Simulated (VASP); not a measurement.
Input of a VASP 6.6.1 run:

Contents of POSCAR:

```
ZrSe2
1.0
    3.7881123196      0.0000000000      0.0000000000
   -1.8940561598      3.2806015011      0.0000000000
    0.0000000000      0.0000000000      6.1800627021
Zr Se
1 2
Direct
    0.0000000000      0.0000000000      0.0000000000
    0.3333333333      0.6666666667      0.2538098226
    0.6666666667      0.3333333333      0.7461901774
```

The input INCAR.step1:

```
  PREC = Accurate
  ENCUT = 500
  EDIFF = 1E-8
  ISMEAR = 0
  SIGMA = 0.01
  LREAL = False
  LASPH = True
  NELM = 100
  ALGO = Normal
  LWAVE = True
  LCHARG = False
  GGA = CA
```

INCAR.step2

```
  PREC = Accurate
  ENCUT = 500
  EDIFF = 1E-8
  ISMEAR = 0
  SIGMA = 0.01
  LREAL = False
  LASPH = True
  NELM = 1
  ALGO = Exact
  LWAVE = True
  LCHARG = False
  GGA = CA
  NBANDS = 42
  LOPTICS = True
  ISTART = 1
```

Contents of INCAR.step3:

```
  PREC = Accurate
  ENCUT = 500
  EDIFF = 1E-8
  ISMEAR = 0
  SIGMA = 0.01
  LREAL = False
  LASPH = True
  ALGO = EVGW0
  LWAVE = False
  LCHARG = False
  GGA = CA
  NELMGW = 1
  NBANDS = 42
  ENCUTGW = 60
  NOMEGA = 48
  PRECFOCK = Fast
  ISTART = 1
  NBANDSGW = 20
```

The input KPOINTS:

```
Automatic mesh
0
Gamma
  6 6 2
```

Potentials or basis: VASP PAW LDA potentials, release 64 (Zr_sv_GW, Se_GW).

Launch:

```bash
$ cat potpaw_LDA.64/Zr_sv_GW/POTCAR potpaw_LDA.64/Se_GW/POTCAR > POTCAR
$ cp INCAR.step1 INCAR
$ mpirun -np 1 vasp_std > vasp.out
$ cp INCAR.step2 INCAR
$ mpirun -np 1 vasp_std > vasp.out
$ cp INCAR.step3 INCAR
$ mpirun -np 1 vasp_std > vasp.out
```

(1) What does it give for the quasiparticle gap?

(2) Estimate the least direct quasiparticle gap.

(3) Estimate the least direct gap of the starting levels on the mesh.

(4) What does it give for the band gap of the starting levels on the mesh?

Answers

(1) 1.09 eV.

(2) 2.05 eV.

(3) 0.95 eV.

(4) 0.20 eV.

Caveat: the k points lie up to 0.51 Å⁻¹ apart; screening cutoff and mesh are small and nothing is extrapolated, so the quasiparticle values aren't converged.

Follow-up:

The output of the VASP run above holds a warning:

```
Automatic setting of frequency mesh for GW failed. Frequency mesh
properly not suitable for determining QP energies. Consider
increasing number of kpoints.
```

The frequency grid, with NOMEGA = 48 and OMEGAMAX left to VASP, is too coarse for a Kohn–Sham gap of 0.20 eV. By default VASP stretches the grid to reach the deepest valence level, and Zr_sv_GW holds deep semicore states, so few points are left for the transitions near the gap. The warning speaks of k-points, but it appears when OMEGAMAX/NOMEGA is more than about half the Kohn–Sham gap, and a denser frequency grid ends it on the same k mesh.

The run was repeated with these lines in the INCAR, and nothing else changed:

```
NOMEGA = 336
OMEGAMAX = 30
```

The warning no longer appears. A third run, with NOMEGA = 512, tests whether that is enough.

|  | first run | second run | third run |
| --- | --- | --- | --- |
| quasiparticle gap (eV) | 1.09 | 0.88 | 0.87 |
| least direct quasiparticle gap (eV) | 2.05 | 1.82 | 1.80 |

The coarse grid made the gap 0.21 eV wider than the second run's. Refining further moves it by only 0.01 eV, so about 0.87 eV is the value to keep from these settings. The k mesh, the bands and the response cutoff are unchanged, so this says nothing about their convergence.

All runs used VASP 6.6.1, the later ones in a build with local bug fixes that don't change this comparison. The second took 6.8 min on one core of an Intel Xeon 6975P-C, on a shared host.
